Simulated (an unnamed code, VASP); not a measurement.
# InTe: VASP beside the unnamed code, part 2 of 2

One calculation is typed for both programs; each brings its own data sets. How far apart do they land? The cell is taken from a series of runs on this material, whose earlier steps may have relaxed, scaled, displaced or heated it; both programs get it as it stands.

VASP 6.6.1 and the unnamed code.

So far: Starting point; VASP: zone-centre phonons, PBE.

## (3) the unnamed code: zone-centre phonons, PBE

Level of this step: the unnamed code beside VASP: Kohn-Sham DFT, plane waves, PBE (unnamed code).

The unnamed code runs on its PAW soft_1 files.

The same cell, functional and mesh now go to the unnamed code, which takes its cutoff from its data sets.

Contents of input.yaml:

```yaml
crystal:
  lattice:
    - [4.2955745552, 0.0, 0.0]
    - [-2.1477872776, 3.7200766887, 0.0]
    - [0.0, 0.0, 34.500008]
  atoms:
    - { symbol: In, position: [0.3333333333, 0.6666666667, 0.3596513328] }
    - { symbol: In, position: [0.3333333333, 0.6666666667, 0.2780296787] }
    - { symbol: Te, position: [0.6666666667, 0.3333333333, 0.401095182] }
    - { symbol: Te, position: [0.6666666667, 0.3333333333, 0.2365858295] }
  periodic: [true, true, false]
kpoints:
  mp_grid: { grid: [9, 9, 1] }
hamiltonian:
  xc: pbe
  pseudopotentials: { kind: paw, paw: { folder: soft_1 } }
scf:
  occupations: { method: fixed }
output:
  eigenvalues: true
phonons:
  method: dfpt
```

The run is started by

```
$ dft run input.yaml --threads 4 --pin off --max-ram 16384MiB --backend cpu --events-out ev --progress --plain --runs-dir out
```

Numbers of over 12 decimals in the logs are rounded to 6 here.

Output:

```text
Warning: crystal.symmetry: narrowed to the stabiliser of the run's FFT grids — unitary ops 12 → 6. A phonons.method: dfpt run fills in the rows of the dynamical matrix that it does not solve by its symmetry operations, which is exact only for operations that map its FFT grids onto themselves: filled in by any other, the frequencies could depend on the order in which like atoms are typed, or, by more than the grids' own error, on where the crystal sits among the grids' points. Excluded: 6 operations. The run can therefore solve more perturbations, solve them on more k-points, or both, and cost more. [rest of the remark cut]
Engine: dft, x86_64-unknown-linux-gnu
Pseudopotentials: kind: paw
Pseudopotential: In, paw, valence charge 13, recommended cutoff 420 eV (normal), soft_1/In.paw
Pseudopotential: Te, paw, valence charge 16, recommended cutoff 420 eV (normal), soft_1/Te.paw
Functional definition: PBE
  parameter kappa = 0.804
  parameter beta = 0.066725
  exchange = pbe_x(kappa = kappa, mu = beta*pi^2/3)
  correlation = pbe_c(beta = beta)
Crystal: 4 atoms, lattice volume = 551.306 Å³
Basis set: ecut = 420 eV, 10717 PW (Γ), exchange–correlation on 60×60×480 points (8 copies of the dense FFT grid, shifted against one another)
Bands: 35, of which v1, the nominal top of the filled ones, is band 29 counted from 1 (28 counted from 0)
Symmetry: 12 space group operations
k-points: 25 of 81 (irreducible under 2 space group operations, time reversal used)
Non-local potential: In, projectors of the file, l = 0: 2, l = 1: 2, l = 2: 2, l = 3: 1
Non-local potential: Te, projectors of the file, l = 0: 2, l = 1: 2, l = 2: 2, l = 3: 1
PAW form: soft (Blöchl's): semilocal exchange-correlation on the pseudo side does not see the compensation charge
PAW one-centre angular grid: In, 590 points (default); XC on 64 Gauss nodes
PAW one-centre angular grid: Te, 590 points (default); XC on 64 Gauss nodes
Initial density: superposition of atomic densities (neutral atoms: chi_scale 0, normalization atom)
Initial wavefunctions: pseudopotential atomic-orbital guess
Functional: x = pbe(κ = 0.804, μ = 0.219515), c = pbe(β = 0.066725)
iter 1 solved again at ethr=1.57e-3 eV; its pass at ethr=3.10e-3 eV (dr2=9.13e-1 eV) is discarded
SCF iter   1: F=—  HF=-25157.446751 eV  |F-HF|=—  |Δ(HF+E_count)|=         —  Δρ=1.05e-2  dr2=9.12e-1  ethr=1.57e-3  ⟨swp⟩=1.3  Hψ=4750  notcnv=0  defer=99
preconditioner: auto → Resta (q_TF=auto, 1.875 Å⁻¹)  ε∞=1.6  [insulator: Δε(μ)=1.708 eV  Ē_g=12.904 eV  n_scr=74 (ndim 8)  ℏωp=9.7 eV  f_vac=0.716  ε∞_Penn≈1.6  vacuum switching on, ρ_ref=1.2e-2 e/Å³]
SCF iter   2: F=—  HF=-25157.302949 eV  |F-HF|=—  |Δ(HF+E_count)|=   1.44e-1  Δρ=5.79e-3  dr2=3.08e-1  ethr=1.57e-3  ⟨swp⟩=4.3  Hψ=1600  notcnv=0  defer=100
SCF iter   3: F=—  HF=-25157.310236 eV  |F-HF|=—  |Δ(HF+E_count)|=   7.29e-3  Δρ=3.20e-3  dr2=2.48e-1  ethr=5.32e-4  ⟨swp⟩=4.1  Hψ=1810  notcnv=0  defer=100
SCF iter   4: F=—  HF=-25157.274129 eV  |F-HF|=—  |Δ(HF+E_count)|=   3.61e-2  Δρ=9.68e-4  dr2=4.18e-3  ethr=4.27e-4  ⟨swp⟩=3.0  Hψ=1093  notcnv=0  defer=100
SCF iter   5: F=—  HF=-25157.276428 eV  |F-HF|=—  |Δ(HF+E_count)|=   2.30e-3  Δρ=3.50e-4  dr2=7.79e-4  ethr=7.20e-6  ⟨swp⟩=3.5  Hψ=2089  notcnv=0  defer=100
SCF iter   6: F=—  HF=-25157.276367 eV  |F-HF|=—  |Δ(HF+E_count)|=   6.03e-5  Δρ=1.61e-4  dr2=9.54e-5  ethr=1.34e-6  ⟨swp⟩=2.1  Hψ=1362  notcnv=0  defer=100
SCF iter   7: F=—  HF=-25157.276421 eV  |F-HF|=—  |Δ(HF+E_count)|=   5.33e-5  Δρ=4.26e-5  dr2=1.54e-5  ethr=1.64e-7  ⟨swp⟩=3.4  Hψ=1889  notcnv=0  defer=100
SCF iter   8: F=—  HF=-25157.276415 eV  |F-HF|=—  |Δ(HF+E_count)|=   5.44e-6  Δρ=1.71e-5  dr2=2.40e-6  ethr=2.65e-8  ⟨swp⟩=2.7  Hψ=1748  notcnv=0  defer=97
SCF iter   9: F=—  HF=-25157.276286 eV  |F-HF|=—  |Δ(HF+E_count)|=   1.30e-4  Δρ=3.43e-6  dr2=6.43e-8  ethr=4.14e-9  ⟨swp⟩=3.2  Hψ=1786  notcnv=0  defer=99
SCF iter  10: F=—  HF=-25157.276286 eV  |F-HF|=—  |Δ(HF+E_count)|=   1.45e-9  Δρ=1.09e-6  dr2=7.77e-9  ethr=1.11e-10  ⟨swp⟩=2.8  Hψ=1624  notcnv=0  defer=99
SCF iter  11: F=—  HF=-25157.276286 eV  |F-HF|=—  |Δ(HF+E_count)|=  8.91e-10  Δρ=1.36e-7  dr2=1.86e-10  ethr=1.34e-11  ⟨swp⟩=3.0  Hψ=1728  notcnv=0  defer=99
SCF iter  12: F=-25157.276286 eV  HF=-25157.276286 eV  |F-HF|=1.02e-10  |Δ(HF+E_count)|=  4.37e-11  Δρ=4.32e-8  dr2=1.32e-11  ethr=1.00e-12  ⟨swp⟩=28.1  Hψ=8892  notcnv=0
SCF 1 converged in 12 iterations: F = -25157.276286 eV  dr2 = 1.32e-11
  greatest PAW one-centre occupation: 0.998 electrons in one spin orbital (limit 2), on the Te atom at site 2 (counted from 0), in its partial waves of l = 2
DFPT response loops at Γ: preconditioner auto → none (the input reference at scf.mixing.eps_inf says where Resta's filter doesn't serve); β = 0.50; Broyden in place of MSR1
SCF converged after 12 iterations
Free energy (F): -25157.276286 eV
Harris-Foulkes:  -25157.276286 eV  (|F-HF|=1.02e-10)
Internal energy: -25157.276286 eV  (E = F + TS)
E sigma→0 (E₀):  -25157.276286 eV
Fermi energy:    -5.500280 eV
--- Per-component energies (eV) ---
  E_band       = -1384.044446
  E_kinetic    = 779.384210
  E_local      = -118749.069186  (includes V_loc(G=0)·N_el)
  E_nonlocal   = 786.315016
  E_hartree    = 58764.020095
  E_xc         = -529.147763
  E_vxc        = -380.261656  (∫ρ·V_xc dr)
  E_paw        = -17762.148924  (= ΣΔE_a)
  E_vpaw       = -1348.453678  (= ΣTr[D̂ρ^β])
  E_aug_tail   = 0.000484  (compensation charges beyond the density's cutoff)
  E_ewald      = 51553.369783
  E_smearing   = -0.000000  (= −TS)
  E_closure    = 0.000000  (closes the sum)
  Σ components = -25157.276286   (vs F -25157.276286, Δ=0.00e0)
--- Band table (eV; the first three rows and the last of 25) ---
  k-point 0: bands = [... 25 lower, -5.6468, -5.5508, -5.5443, -5.5443, -3.7904, -2.8945, -1.4409 (-1.4409°), -1.4409 (-1.4409°), ... 2 higher]
  k-point 1: bands = [... 25 lower, -6.2344, -5.8164, -5.6936, -5.5003, -3.2584, -2.4104, -1.7413 (-1.7413°), -1.2813 (-1.2813°), ... 2 higher]
  k-point 2: bands = [... 25 lower, -6.9746, -6.1831, -6.0235, -5.5802, -3.0279, -2.8930, -1.1853 (-1.1853°), -1.0772 (-1.0772°), ... 2 higher]
  k-point 24: bands = [... 25 lower, -7.5412, -7.2454, -6.8318, -6.0154, -2.9783, -2.6390, -1.8770, -0.6101, ... 2 higher]
  ° read free of the cell's end (the report's vacuum.weakly_bound_levels)
--- Phonons (Γ-DFPT): 8 representative perturbations + reference, on 25 of 81 k-points (Σ response iterations 32) ---
  ASR residual: 6.605e-5 → 0.000e0 eV/Å²; symmetrization residual: 6.771e-5 eV/Å²
  The last average, over the group as it would stand without the narrowing to the FFT grids, took up to 1.310e-5 eV/Å² of the zone centre's force constants
  ASR residual per site (eV/Å²): 3.19e-5 4.29e-5 6.60e-5 6.54e-5
  Γ frequencies (cm⁻¹): 0.00 0.00 0.00 31.24 31.24 81.42 134.02 134.02 138.22 138.22 159.32 199.60
  non-analytic LO–TO correction: not included (Born effective charges unavailable; polar crystals: no LO–TO splitting at Γ)
```

Wall time 96 s (4 threads of Intel Xeon Platinum 8488C (Sapphire Rapids), shared host); peak memory 2.1 GiB.

Reading the cycles: dr2 is the Hartree energy of the density residual (eV), the measure of convergence; HF is the Harris–Foulkes estimate of the energy, which meets the free energy F at convergence.

## (4) Differences

Known differences besides the potentials themselves: fixed occupations in the unnamed code, narrow Gaussian smearing in VASP; the unnamed code cuts the interaction across the vacuum, VASP repeats the sheet with a dipole correction (LDIPOL); the data sets hold 58 valence electrons in the unnamed code (on its PAW soft_1 files) and 38 in VASP; the cutoff is 420 eV in the unnamed code and 500 eV in VASP. Total energies have different zeros and are not compared.

Both answers:

```
                              quantity  unnamed  VASP  difference
frequency 1 of the sorted lists (cm⁻¹)     0.0  -88.0       +88.0
```

That frequency is where the two lists differ most. Here are all the zone-centre modes by rising frequency (cm⁻¹; imaginary ones negative). Three are rigid translations and should lie at zero:

| program | modes |
| --- | --- |
| unnamed code | 0.0, 0.0, 0.0, 31.2, 31.2, 81.4, 134.0, 134.0, 138.2, 138.2, 159.3, 199.6 |
| VASP | -88.0, 0.0, 0.0, 31.8, 31.8, 81.6, 134.3, 134.3, 138.5, 138.5, 148.9, 199.7 |

Not compared: the zone-centre modes one by one (VASP has an acoustic mode far from zero). Where the cell holds vacuum, a pressure given here is an average over it and none of the material.

## (5) Results

- difference in frequency 1 of the sorted lists (zone-centre phonons, PBE): 88 cm⁻¹

**Reading.** The difference in frequency 1 of the sorted lists is 88 cm⁻¹ (zone-centre phonons, PBE). The data sets hold unlike numbers of valence electrons (58 in the unnamed code and 38 in VASP), so part of the differences may come from the potentials. What causes the difference of the zone-centre phonons, PBE pair stays open here. Such differences can come from data sets, numerical settings and the points named under the comparisons, not from the functional's error against experiment.

## Correction: the dipole correction in a response run

The run discussed here is from an earlier part, so its input isn't shown above.

The input of VASP's phonon run of InTe at PBE combines linear response (IBRION = 8) with the dipole correction (LDIPOL). VASP doesn't warn of that, but in this version the combination can spoil the modes that move atoms along the normal. The modes show it: a free slab can be moved in any direction at no cost, so three of them must be zero, yet only two lie within 10 cm⁻¹ of zero.

The rerun leaves the dipole correction out. Changes to INCAR:

```diff
-LDIPOL = .TRUE.
-IDIPOL = 3
-DIPOL = 0.5 0.5 0.319
-LVHAR = .TRUE.
```

VASP rounds the bands to 28 for these ranks. The runs of the test:

| run | LDIPOL |
| --- | --- |
| first run | on |
| rerun | off |
| finite displacements | on |

The modes in cm⁻¹, with imaginary ones negative and each column sorted, so that a row need not be the same vibration throughout:

| no. | first run | rerun | finite displacements | unnamed code, unchanged |
| --- | --- | --- | --- | --- |
| 1 | -88.0 | -0.1 | -0.1 | 0.0 |
| 2 | 0.0 | -0.1 | 0.0 | 0.0 |
| 3 | 0.0 | 0.0 | 0.0 | 0.0 |
| 4 | 31.8 | 31.5 | 31.4 | 31.2 |
| 5 | 31.8 | 31.5 | 31.4 | 31.2 |
| 6 | 81.6 | 81.5 | 81.5 | 81.4 |
| 7 | 134.3 | 134.2 | 134.2 | 134.0 |
| 8 | 134.3 | 134.2 | 134.2 | 134.0 |
| 9 | 138.5 | 138.4 | 138.4 | 138.2 |
| 10 | 138.5 | 138.4 | 138.4 | 138.2 |
| 11 | 148.9 | 159.5 | 159.6 | 159.3 |
| 12 | 199.7 | 199.8 | 199.8 | 199.6 |

Finite displacements (IBRION = 6) are an independent check, and do work with the dipole correction. Row by row, the rerun and that check differ by at most 0.2 cm⁻¹. The first run was on 2 MPI ranks of Intel Xeon Platinum 8375C at 2.90GHz (Ice Lake), shared host. The new runs used another build of VASP 6.6.1, on 8 MPI ranks of AMD EPYC (Zen 3) in a virtual machine, shared host.

Row by row, the first run and the rerun differ most at no. 1 (-88.0 against -0.1 cm⁻¹) and no. 11 (148.9 against 159.5 cm⁻¹). Row by row, the rerun and the unnamed code differ by at most 0.3 cm⁻¹. The new values replace the first ones. The other numbers above are still those of the first settings.

[Lines on the potential files, build, host, timing and source positions are cut from VASP's logs without a mark.]

[Logs are printed without paths, hosts, clocks, repeated set-up lines and the standing remarks that a program may print on its own settings, such as how far it seeks lower states.]

[Hosts, paths, dates, database ids (printed as entryN), source tags and the programs' standing remarks are cut or masked in the printed files.]

[VASP runs that did not converge can be left out without a line of their own.]
